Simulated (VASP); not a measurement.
# GaN: G0W0 on PBE, by volume over the given one and cell

GaN, Fm-3m (no. 225), 2 atoms in the cell. PBE, GW; PAW potentials Ga_d_GW, N_GW (PBE set).

| Volume over the given one | Cell | Quasiparticle gap on the mesh (eV) | Gap of the starting point on the mesh (eV) | Quasiparticle gap at the zone centre (eV) | Starting gap at the zone centre (eV) | Correction of the gap between the band edges on the mesh (eV) | Time (s) |
|---|---|---|---|---|---|---|---|
| 0.94 | scale = 0.94 | 1.85 | 0.88 | 4.19 | 3.11 | 0.97 | 23 |
| 0.97 | scale = 0.97 | 1.58 | 0.67 | 3.71 | 2.71 | 0.90 | 22 |
| 1 | as given | 1.33 | 0.48 | 3.28 | 2.33 | 0.85 | 27 |
| 1.03 | scale = 1.03 | 1.09 | 0.30 | 2.86 | 1.98 | 0.79 | 28 |

Limits: the mesh is coarse: the screening isn't converged, and the gap may still move by about 0.1 eV.

## Input of the first row

INCAR.step1:
```
SYSTEM = GaN
PREC     = Accurate       ! precision mode
ENCUT    = 500            ! plane-wave cutoff, eV
ISMEAR   = 0              ! smearing method
SIGMA    = 0.05           ! smearing width, eV
LASPH    = .TRUE.         ! aspherical terms in the spheres
LREAL    = .FALSE.        ! projectors in reciprocal space
GGA      = PE             ! functional
ALGO     = Normal         ! electronic algorithm
EDIFF    = 1E-8           ! SCF threshold, eV
NELM     = 150            ! most SCF steps
LWAVE    = .TRUE.         ! write WAVECAR
LCHARG   = .FALSE.        ! write CHGCAR
KPAR     = 4             
```

INCAR.step2, as INCAR.step1 but for:
```
- ALGO = Normal
- NELM = 150
+ ALGO = Exact
+ NELM = 1
+ ISTART = 1
+ NBANDS = 124
+ LOPTICS = .TRUE.
```

INCAR.step3, as INCAR.step2 but for:
```
- ALGO = Exact
- NELM = 1
- EDIFF = 1E-8
- LWAVE = .TRUE.
- LOPTICS = .TRUE.
+ ALGO = EVGW0
+ NBANDSGW = 13
+ ENCUTGW = 200
+ NOMEGA = 48
+ PRECFOCK = Fast
+ LWAVE = .FALSE.
+ NELMGW = 1
```

KPOINTS:
```
k-points
0
Gamma
  4 4 4
```

POSCAR:
```
GaN
1.0
    0.0000000000      2.0916465448      2.0916465448
    2.0916465448      0.0000000000      2.0916465448
    2.0916465448      2.0916465448      0.0000000000
Ga N
1 1
Direct
    0.0000000000      0.0000000000      0.0000000000
    0.5000000000      0.5000000000      0.5000000000
```

Commands (each step's output is kept before the next begins):
```
cat potpaw_PBE.64/Ga_d_GW/POTCAR potpaw_PBE.64/N_GW/POTCAR > POTCAR
cp INCAR.step1 INCAR
mpirun -np 4 vasp_std > vasp.out
cp INCAR.step2 INCAR
mpirun -np 4 vasp_std > vasp.out
cp INCAR.step3 INCAR
mpirun -np 4 vasp_std > vasp.out
```

VASP 6.6.1 took 23 s on 4 cores (Intel Xeon Platinum 8259CL @ 2.50GHz (Skylake/Cascade Lake)), a shared host.

A closer look at the VASP input:

The output of the VASP runs behind these results holds a warning:

```
Automatic setting of frequency mesh for GW failed. Frequency mesh
properly not suitable for determining QP energies. Consider
increasing number of kpoints.
```

The frequency grid is too coarse. The warning speaks of k-points, but it appears when OMEGAMAX/NOMEGA is more than about half the Kohn–Sham gap, and a denser frequency grid ends it on the same k mesh.

The runs in the next table were repeated with the change shown and all else as before, and then once more to test whether that is enough. The warning no longer appears.

| run | change | quantity | first run | second run | third run |
| --- | --- | --- | --- | --- | --- |
| GaN, PBE, 4×4×4 mesh, input cell of 10.03 Å³ per atom | NOMEGA 48 → 224, OMEGAMAX default → 30, then NOMEGA 336 | quasiparticle gap (eV) | 1.09 | 1.05 | 1.05 |
| GaN, PBE, 4×4×4 mesh, input cell of 9.74 Å³ per atom | NOMEGA 48 → 144, OMEGAMAX default → 30, then NOMEGA 240 | quasiparticle gap (eV) | 1.33 | 1.31 | 1.31 |
| GaN, PBE, 4×4×4 mesh, input cell of 9.44 Å³ per atom | NOMEGA 48 → 96, OMEGAMAX default → 30, then NOMEGA 192 | quasiparticle gap (eV) | 1.58 | 1.57 | 1.56 |
| GaN, PBE, 4×4×4 mesh, input cell of 9.15 Å³ per atom | NOMEGA 48 → 96, OMEGAMAX default → 30, then NOMEGA 192 | quasiparticle gap (eV) | 1.85 | 1.84 | 1.83 |

The first change moves the values by up to 0.04 eV, and the next by up to 0.01 eV, which is a guide to the uncertainty that this setting still leaves. The k mesh, the bands and the response cutoff are unchanged, so this says nothing about their convergence.

All runs used VASP 6.6.1, the later ones in a build with local bug fixes that don't change this comparison. The second runs took 37 s to 88 s each on one core of an Intel Xeon, on a shared host.
